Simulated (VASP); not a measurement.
# Y2MgC2 (P4/mmm) in VASP: a series of runs, part 2 of 2

VASP 6.6.1.

### 3 Single point, PBE, collinear spin

File INCAR:

```
SYSTEM = Y2MgC2
PREC     = Accurate       ! precision mode
ENCUT    = 600            ! plane-wave cutoff, eV
EDIFF    = 1E-6           ! SCF threshold, eV
ISMEAR   = 0              ! smearing method
SIGMA    = 0.1            ! smearing width, eV
LREAL    = .FALSE.        ! projectors in reciprocal space
LASPH    = .TRUE.         ! aspherical terms in the spheres
NELM     = 200            ! most SCF steps
ALGO     = Normal         ! electronic algorithm
ISIF     = 2              ! what is computed and relaxed
LWAVE    = .FALSE.        ! write WAVECAR
LCHARG   = .FALSE.        ! write CHGCAR
ISPIN    = 2              ! spin polarisation
MAGMOM   = 0 0 0 1 1      ! initial moments
LORBIT   = 11             ! projections on sites
LMAXMIX  = 4              ! l up to which the mixer works
GGA      = PE             ! functional
NBANDS   = 32             ! bands
GGA_COMPAT= .FALSE.
```

File KPOINTS:

```
Automatic mesh
0
G
  4 4 4
  0 0 0
```

File POSCAR:

```
Y2MgC2
1.0
    5.5121847215      0.0000000000      0.0000000000
    0.0000000000      5.5121847215      0.0000000000
    0.0000000000      0.0000000000      3.9879885467
Y Mg C
2 1 2
Direct
    0.5000000000      0.0000000000      0.0000000000
    0.0000000000      0.5000000000      0.0000000000
    0.0000000000      0.0000000000      0.0000000000
    0.5000000000      0.5000000000      0.3405762921
    0.5000000000      0.5000000000      0.6594237079
```

Potentials or basis: VASP PAW PBE potentials, release 64 (Y_sv, Mg_sv, C).

Started as:

```sh
$ cat potpaw_PBE.64/Y_sv/POTCAR potpaw_PBE.64/Mg_sv/POTCAR potpaw_PBE.64/C/POTCAR > POTCAR
$ mpirun -np 1 vasp_std > vasp.out
```

OUTCAR:

```text
SYSTEM = Y2MgC2
   PREC = Accurate
   ENCUT = 600
   EDIFF = 1E-6
   ISMEAR = 0
   LREAL = .FALSE.
   LASPH = .TRUE.
   NELM = 200
   ISIF = 2
   ISPIN = 2
   LORBIT = 11
   GGA = PE

 ion  position               nearest neighbor table
   1  0.500  0.000  0.000-   3 2.76   3 2.76   5 3.07   4 3.07   5 3.07   4 3.07   2 3.90   2 3.90
                             2 3.90   2 3.90
   2  0.000  0.500  0.000-   3 2.76   3 2.76   5 3.07   4 3.07   4 3.07   5 3.07   1 3.90   1 3.90
                             1 3.90   1 3.90
   3  0.000  0.000  0.000-   1 2.76   2 2.76   2 2.76   1 2.76
[... 1494 lines left out ...]
 POSITION                                       TOTAL-FORCE (eV/Angst)
 -----------------------------------------------------------------------------------
      2.75609      0.00000      0.00000         0.000000      0.000000      0.000000
      0.00000      2.75609      0.00000         0.000000      0.000000      0.000000
      0.00000      0.00000      0.00000         0.000000      0.000000      0.000000
      2.75609      2.75609      1.35821         0.000000     -0.000000     -0.112485
      2.75609      2.75609      2.62977        -0.000000     -0.000000      0.112485
 -----------------------------------------------------------------------------------
    total drift:                                0.000000      0.000000      0.000000

  FREE ENERGIE OF THE ION-ELECTRON SYSTEM (eV)
  ---------------------------------------------------
  free  energy   TOTEN  =       -27.1888117123 eV

  energy  without entropy=      -27.1619680744  energy(sigma->0) =      -27.17538989

 total charge

# of ion       s       p       d       f       tot
--------------------------------------------------
    1        2.236   6.144   0.916   0.012   9.307
    2        2.236   6.144   0.916   0.012   9.307
    3        2.171   6.007   0.007   0.000   8.185
    4        0.940   1.506   0.000   0.000   2.447
    5        0.940   1.506   0.000   0.000   2.447
--------------------------------------------------
tot          8.524  21.307   1.839   0.023  31.692

 magnetization (x)

# of ion       s       p       d       f       tot
--------------------------------------------------
    1        0.000   0.000   0.000   0.000   0.000
    2        0.000   0.000   0.000   0.000   0.000
    3       -0.000   0.000   0.000   0.000   0.000
    4       -0.000  -0.000   0.000   0.000  -0.000
    5       -0.000  -0.000   0.000   0.000  -0.000
--------------------------------------------------
tot          0.000   0.000   0.000   0.000   0.000
```

Run time: 1.9 min. Hardware: 1 thread of Intel Xeon 6975P-C (Granite Rapids), shared host; peak memory 0.41 GiB.

What came out:

```
Free energy                                           : -27.1888 eV
Pressure                                              : 0.0 GPa
Largest force                                         : 0.112 eV/Å
Band gap on the k mesh                                : zero (filled and empty bands overlap)
Net moment                                            : 0.00 μB per cell
Valence electrons inside the program's atomic spheres : Y 9.31; Mg 8.19; C 2.45
```

Forces on the atoms (eV/Å):
```
Y    0.000  0.000  0.000
Y    0.000  0.000  0.000
Mg   0.000  0.000  0.000
C    0.000  0.000 -0.112
C    0.000  0.000  0.112
```

Caveat: the k points lie up to 0.39 Å⁻¹ apart, too coarse for converged energies and pressures of a metal; the cutoff is under 1.25 times the usual one of these potentials, so pressure, stress and relaxed cells hold a basis-set (Pulay) error.

### 4 Single point, PBE, collinear spin

Edit INCAR of step 3 so:

```diff
@@ -2,3 +2,3 @@
 PREC     = Accurate       ! precision mode
-ENCUT    = 600            ! plane-wave cutoff, eV
+ENCUT    = 750            ! plane-wave cutoff, eV
 EDIFF    = 1E-6           ! SCF threshold, eV
```

KPOINTS is that of step 3.

POSCAR is that of step 3.

Started as:

```sh
$ cat potpaw_PBE.64/Y_sv/POTCAR potpaw_PBE.64/Mg_sv/POTCAR potpaw_PBE.64/C/POTCAR > POTCAR
$ mpirun -np 1 vasp_std > vasp.out
```

Run time: 7.2 min. Hardware: 1 thread of AMD EPYC 7R43 (Zen 3), shared host; peak memory 0.4 GiB.

Results (log left out):

```
Free energy                                           : -27.1907 eV
Pressure                                              : -0.1 GPa
Largest force                                         : 0.109 eV/Å
Band gap on the k mesh                                : zero (filled and empty bands overlap)
Net moment                                            : 0.00 μB per cell
Valence electrons inside the program's atomic spheres : Y 9.31; Mg 8.19; C 2.45
```

Forces on the atoms (eV/Å):
```
Y    0.000  0.000  0.000
Y    0.000  0.000  0.000
Mg   0.000  0.000  0.000
C    0.000  0.000 -0.109
C    0.000  0.000  0.109
```

Levels at points of the mesh, in eV from the Fermi level:
Spin up:
```
           k point  band 17  band 18  band 19  band 20  band 21  band 22  band 23  band 24
(0.00, 0.00, 0.00)    -3.55    -3.55    -0.42    -0.37    -0.07     1.24     1.24     1.85
(0.50, 0.00, 0.00)    -3.61    -2.70    -1.27    -0.15     0.29     0.31     1.41     1.59
(0.50, 0.50, 0.00)    -3.82    -2.50    -0.94    -0.94     0.24     0.24     1.04     2.75
(0.00, 0.00, 0.50)    -3.04    -1.30    -0.03     0.21     0.67     0.67     1.40     1.40
(0.50, 0.00, 0.50)    -2.37    -1.14    -0.64    -0.15     0.33     0.35     0.48     0.63
(0.50, 0.50, 0.50)    -1.75    -1.45    -1.45    -1.33    -0.68     0.76     0.76     2.04
```
Spin down:
| k point | band 17 | band 18 | band 19 | band 20 | band 21 | band 22 | band 23 | band 24 |
| --- | --- | --- | --- | --- | --- | --- | --- | --- |
| (0.00, 0.00, 0.00) | -3.55 | -3.55 | -0.42 | -0.37 | -0.07 | 1.24 | 1.24 | 1.85 |
| (0.50, 0.00, 0.00) | -3.61 | -2.70 | -1.27 | -0.15 | 0.29 | 0.31 | 1.41 | 1.59 |
| (0.50, 0.50, 0.00) | -3.82 | -2.50 | -0.94 | -0.94 | 0.24 | 0.24 | 1.04 | 2.75 |
| (0.00, 0.00, 0.50) | -3.04 | -1.30 | -0.03 | 0.21 | 0.67 | 0.67 | 1.40 | 1.40 |
| (0.50, 0.00, 0.50) | -2.37 | -1.14 | -0.64 | -0.15 | 0.33 | 0.35 | 0.48 | 0.63 |
| (0.50, 0.50, 0.50) | -1.75 | -1.45 | -1.45 | -1.33 | -0.68 | 0.76 | 0.76 | 2.04 |

Caveat: the k points lie up to 0.39 Å⁻¹ apart, too coarse for converged energies and pressures of a metal.

### 5 Summary

```tsv
spin	cell	k mesh	cutoff (eV)	mended	gap on the mesh (eV)	pressure (GPa)	moment (μB)	largest force (eV/Å)
off	a = 5.499, b = 5.499, c = 4.001 Å, 5 atoms	8 × 8 × 10	600	-	none	-0.1	-	0.10
collinear	a = 5.512, b = 5.512, c = 3.988 Å, 5 atoms	4 × 4 × 4	600	-	none	0.0	0.00	0.11
collinear	a = 5.512, b = 5.512, c = 3.988 Å, 5 atoms	4 × 4 × 4	750	yes	none	-0.1	0.00	0.11
```

Alike in all rows: task single point; level PBE; potentials or basis VASP PAW PBE potentials, release 64 (Y_sv, Mg_sv, C); smearing gaussian 0.1 eV.

Caveats: some runs use coarse meshes; the cutoff is under 1.25 times the usual one of these potentials, so pressure, stress and relaxed cells hold a basis-set (Pulay) error (at least some runs).

Absolute energies hang on the potentials; compare differences alone.

A second look at the settings:

A setting needs another look in some of the VASP runs behind these results. With these potentials the plane-wave cutoff is too low for an accurate stress. An incomplete basis shows most in the stress, where it acts as a false pressure (Pulay stress), and so also in a relaxed cell. The usual choice for stresses is about 1.3 times the largest ENMAX.

The runs in the next table were repeated with the change shown and all else as before. No other runs are compared here.

| run | change | quantity | first run | second run |
| --- | --- | --- | --- | --- |
| step 3: Y2MgC2, PBE, 4×4×4 mesh, Y_sv Mg_sv | ENCUT 600 → 650 | pressure (GPa) | -0.03 | -0.12 |
| Y2MgC2, PBE, 8×8×10 mesh, Y_sv Mg_sv; its input isn't in this part, but step 5 uses its results | ENCUT 600 → 650 | pressure (GPa) | -0.06 | -0.15 |

The changes in the table are small in absolute terms, which could only be known by checking.

All runs used VASP 6.6.1, the later ones in a build with local bug fixes that don't change this comparison. The second runs took 190 s to 5.4 min each on one core of an Intel Xeon, on a shared host.
